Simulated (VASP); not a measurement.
# MgO (P-6m2) in VASP: further runs, part 2 of 2

VASP 6.6.1. The steps go on from the part before.

**5. Single point, LDA (strain +0.000 along x and y, -0.030 along z)**

Contents of INCAR:

```
SYSTEM = MgO
ALGO = Normal ; EDIFF = 1E-6
ENCUT = 600 ; GGA = CA
GGA_COMPAT = .FALSE. ; ISIF = 2
ISMEAR = 0 ; LASPH = .TRUE.
LCHARG = .FALSE. ; LREAL = .FALSE.
LWAVE = .FALSE. ; NBANDS = 15
NELM = 120 ; PREC = Accurate
SIGMA = 0.05
```

Contents of KPOINTS:

```
k-points
0
G
  9 9 8
  0 0 0
```

Contents of POSCAR:

```
MgO
1.0
    2.9380209034      0.0000000000      0.0000000000
   -1.4690104517      2.5444007392      0.0000000000
    0.0000000000      0.0000000000      2.5992896000
Mg O
1 1
Direct
    0.0000000000      0.0000000000      0.0000000000
    0.3333333333      0.6666666667      0.5000000000
```

Potentials or basis: VASP PAW LDA potentials, release 64 (Mg_sv, O).

Launch:

```
$ cat potpaw_LDA.64/Mg_sv/POTCAR potpaw_LDA.64/O/POTCAR > POTCAR
$ mpirun -np 1 vasp_std > vasp.out
```

OUTCAR:

```text
SYSTEM = MgO
   EDIFF = 1E-6
   ENCUT = 600
   GGA = CA
   ISIF = 2
   ISMEAR = 0
   LASPH = .TRUE.
   LREAL = .FALSE.
   NELM = 120
   PREC = Accurate

 ion  position               nearest neighbor table
   1  0.000  0.000  0.000-
   2  0.333  0.667  0.500-

  LATTYP: Found a hexagonal cell.
 ALAT       =     2.9380209034
 C/A-ratio  =     0.8847076605

  Lattice vectors:

 A1 = (   2.9380209034,   0.0000000000,   0.0000000000)
 A2 = (  -1.4690104517,   2.5444007392,   0.0000000000)
 A3 = (   0.0000000000,   0.0000000000,   2.5992896000)

Analysis of symmetry for initial positions (statically):
=====================================================================
 Subroutine PRICEL returns:
 Original cell was already a primitive cell.

 Routine SETGRP: Setting up the symmetry group for a
 hexagonal supercell.

 Subroutine GETGRP returns: Found 12 space group operations
 (whereof 12 operations were pure point group operations)
 out of a pool of 24 trial point group operations.

The static configuration has the point symmetry D_3h.

Analysis of symmetry for dynamics (positions and initial velocities):
[... 164 lines left out ...]
 fundamental gap:      2.9951191131
 Fermi energy:         3.3970335057

 k-point     1 :       0.0000    0.0000    0.0000
  band No.  band energies     occupation
      1     -69.3483      2.00000
      2     -36.8193      2.00000
      3     -36.8193      2.00000
      4     -36.7703      2.00000
      5     -14.3906      2.00000
      6       2.1492      2.00000
      7       2.1492      2.00000
      8       2.8206      2.00000
      9       6.1687      0.00000
     10      14.8440      0.00000
     11      18.0602      0.00000
     12      18.0602      0.00000
     13      22.7329      0.00000
     14      24.6528      0.00000
[... 401 lines left out ...]
      2     -36.8736      2.00000
      3     -36.8655      2.00000
      4     -36.7834      2.00000
      5     -13.0179      2.00000
      6      -0.8144      2.00000
      7      -0.8102      2.00000
      8       2.4771      2.00000
      9      11.2069      0.00000
     10      14.1795      0.00000
     11      15.8262      0.00000
     12      20.3139      0.00000
     13      20.9911      0.00000
     14      24.0715      0.00000
     15      27.6597      0.00000

 [... further k-points ...]
[... 5 lines left out ...]
  --------------------------------------------------------------------------------------
  -------------------------------------------------------------------------------------
  Total       -1.2160237     -1.2160237      0.8156086      0.0000000      0.0000000      0.0000000
  in kB     -100.2668933   -100.2668933     67.2507745      0.0000000      0.0000000      0.0000000
  external PRESSURE =     -44.4276707 kB  Pullay stress =       0.0000000 kB

 VOLUME and BASIS-vectors are now :
 -----------------------------------------------------------------------------
  energy-cutoff  :      600.00
  volume of cell :       19.43
      direct lattice vectors                 reciprocal lattice vectors
     2.938020903  0.000000000  0.000000000     0.340365175  0.196509926  0.000000000
    -1.469010452  2.544400739  0.000000000     0.000000000  0.393019851  0.000000000
     0.000000000  0.000000000  2.599289600     0.000000000  0.000000000  0.384720502

 POSITION                                       TOTAL-FORCE (eV/Angst)
 -----------------------------------------------------------------------------------
      0.00000      0.00000      0.00000        -0.000000      0.000000      0.000000
     -0.00000      1.69627      1.29964         0.000000      0.000000      0.000000
 -----------------------------------------------------------------------------------
    total drift:                                0.000000     -0.000000     -0.000000

  FREE ENERGIE OF THE ION-ELECTRON SYSTEM (eV)
  ---------------------------------------------------
  free  energy   TOTEN  =       -12.5164046803 eV

  energy  without entropy=      -12.5164046803  energy(sigma->0) =      -12.51640468
```

Run time: 14 s. Hardware: 1 thread of AMD EPYC 7R13 (Zen 3), shared host; peak memory 0.1 GiB.

Results:

```
Free energy            : -12.5164 eV
Pressure               : -4.4 GPa
Band gap on the k mesh : 3.00 eV, indirect (least direct gap 3.35 eV)
```

Stress tensor (GPa, compression positive):
```
-10.03   0.00   0.00
  0.00 -10.03   0.00
  0.00   0.00   6.73
```

Levels at points of the mesh, in eV from the valence-band top:
| k point | band 6 | band 7 | band 8 | band 9 | band 10 | band 11 |
| --- | --- | --- | --- | --- | --- | --- |
| (0.00, 0.00, 0.00) | -1.02 | -1.02 | -0.35 | 3.00 | 11.67 | 14.89 |
| (0.00, 0.00, 0.50) | -5.70 | -0.42 | -0.42 | 8.01 | 9.10 | 17.19 |

Caveat: the cell differs from its parent crystal (strain +0.000 along x and y, -0.030 along z); the cutoff is under 1.25 times the usual one of these potentials, so pressure, stress and relaxed cells hold a basis-set (Pulay) error. A k mesh can miss the band edges.

**6. Single point, LDA (strain -0.015 along x and y, +0.030 along z)**

Contents of INCAR:

```
SYSTEM = MgO
PREC     = Accurate       ! precision mode
ENCUT    = 600            ! plane-wave cutoff, eV
EDIFF    = 1E-6           ! SCF threshold, eV
ISMEAR   = 0              ! smearing method
SIGMA    = 0.05           ! smearing width, eV
LREAL    = .False.        ! projectors in reciprocal space
LASPH    = .True.         ! aspherical terms in the spheres
NELM     = 120            ! most SCF steps
ALGO     = Normal         ! electronic algorithm
ISIF     = 2              ! what is computed and relaxed
LWAVE    = .False.        ! write WAVECAR
LCHARG   = .False.        ! write CHGCAR
GGA      = CA             ! functional
NBANDS   = 15             ! bands
GGA_COMPAT= .False.
```

Contents of KPOINTS:

```
Automatic mesh
0
Gamma
  9 9 8
  0 0 0
```

Contents of POSCAR:

```
MgO
1.0
    2.8939505899      0.0000000000      0.0000000000
   -1.4469752949      2.5062347281      0.0000000000
    0.0000000000      0.0000000000      2.7600704000
Mg O
1 1
Direct
    0.0000000000      0.0000000000      0.0000000000
    0.3333333333      0.6666666667      0.5000000000
```

Potentials or basis: VASP PAW LDA potentials, release 64 (Mg_sv, O).

Launch:

```
$ cat potpaw_LDA.64/Mg_sv/POTCAR potpaw_LDA.64/O/POTCAR > POTCAR
$ mpirun -np 1 vasp_std > vasp.out
```

Run time: 8.4 s. Hardware: 1 thread of Intel Xeon Platinum 8488C (Sapphire Rapids), shared host; peak memory 0.13 GiB.

It converged, with:

* Free energy: -12.4660 eV
* Pressure: -10.0 GPa
* Band gap on the k mesh: 2.77 eV, indirect (least direct gap 3.20 eV)

Stress tensor (GPa, compression positive):
```
 -1.92   0.00   0.00
  0.00  -1.92   0.00
  0.00   0.00 -26.19
```

Levels at points of the mesh, in eV from the valence-band top:
```csv
k point,band 6,band 7,band 8,band 9,band 10,band 11
"(0.00, 0.00, 0.00)",-0.86,-0.42,-0.42,2.77,11.38,15.86
"(0.00, 0.00, 0.50)",-5.61,0.00,0.00,8.36,8.51,17.38
```

Caveat: the cell differs from its parent crystal (strain -0.015 along x and y, +0.030 along z); the cutoff is under 1.25 times the usual one of these potentials, so pressure, stress and relaxed cells hold a basis-set (Pulay) error.

**7. The runs side by side**

| cell | gap on the mesh (eV) | pressure (GPa) |
| --- | --- | --- |
| a = 2.982, b = 2.982, c = 2.639 Å, angles 90.0, 90.0, 120.0°, 2 atoms | 2.67 | -10.3 |
| a = 2.982, b = 2.982, c = 2.680 Å, angles 90.0, 90.0, 120.0°, 2 atoms | 2.67 | -12.3 |
| a = 3.026, b = 3.026, c = 2.639 Å, angles 90.0, 90.0, 120.0°, 2 atoms | 2.36 | -13.0 |
| a = 2.938, b = 2.938, c = 2.599 Å, angles 90.0, 90.0, 120.0°, 2 atoms | 3.00 | -4.4 |
| a = 2.894, b = 2.894, c = 2.760 Å, angles 90.0, 90.0, 120.0°, 2 atoms | 2.77 | -10.0 |

Alike in all rows: task single point; level LDA; potentials or basis VASP PAW LDA potentials, release 64 (Mg_sv, O); no spin polarisation; k mesh 9 × 9 × 8; cutoff (eV) 600; smearing gaussian 0.05 eV.

Caveats: the cutoff is under 1.25 times the usual one of these potentials, so pressure, stress and relaxed cells hold a basis-set (Pulay) error.

Absolute energies hang on the potentials; compare differences alone.

Follow-up:

A setting needs another look in the VASP runs behind these results. With these potentials the plane-wave cutoff is too low for an accurate stress. An incomplete basis shows most in the stress, where it acts as a false pressure (Pulay stress), and so also in a relaxed cell. The usual choice for stresses is about 1.3 times the largest ENMAX.

Each run in the table below was done again with the change shown and all else as before.

| run | change | quantity | first run | second run |
| --- | --- | --- | --- | --- |
| step 5: MgO, LDA, 9×9×8 mesh, Mg_sv, input cell of 9.72 Å³ per atom | ENCUT 600 → 650 | pressure (GPa) | -4.44 | -4.78 |
| MgO, LDA, 9×9×8 mesh, Mg_sv, input cell of 10.16 Å³ per atom; its input isn't in this part, but step 7 uses its results | ENCUT 600 → 650 | pressure (GPa) | -10.25 | -10.58 |
| step 6: MgO, LDA, 9×9×8 mesh, Mg_sv, input cell of 10.01 Å³ per atom | ENCUT 600 → 650 | pressure (GPa) | -10.01 | -10.33 |
| MgO, LDA, 9×9×8 mesh, Mg_sv, input cell of 10.32 Å³ per atom; its input isn't in this part, but step 7 uses its results | ENCUT 600 → 650 | pressure (GPa) | -12.33 | -12.65 |
| MgO, LDA, 9×9×8 mesh, Mg_sv, input cell of 10.47 Å³ per atom; its input isn't in this part, but step 7 uses its results | ENCUT 600 → 650 | pressure (GPa) | -13.04 | -13.35 |

As far as this setting goes, the second runs' values are the better ones. The other settings and the input cells are as before, and weren't tested. What the text above works out from the first values needs another look.

All runs used VASP 6.6.1, the later ones in a build with local bug fixes that don't change this comparison. The second runs took 5.8 s to 12 s each on one core of an Intel Xeon, on a shared host.
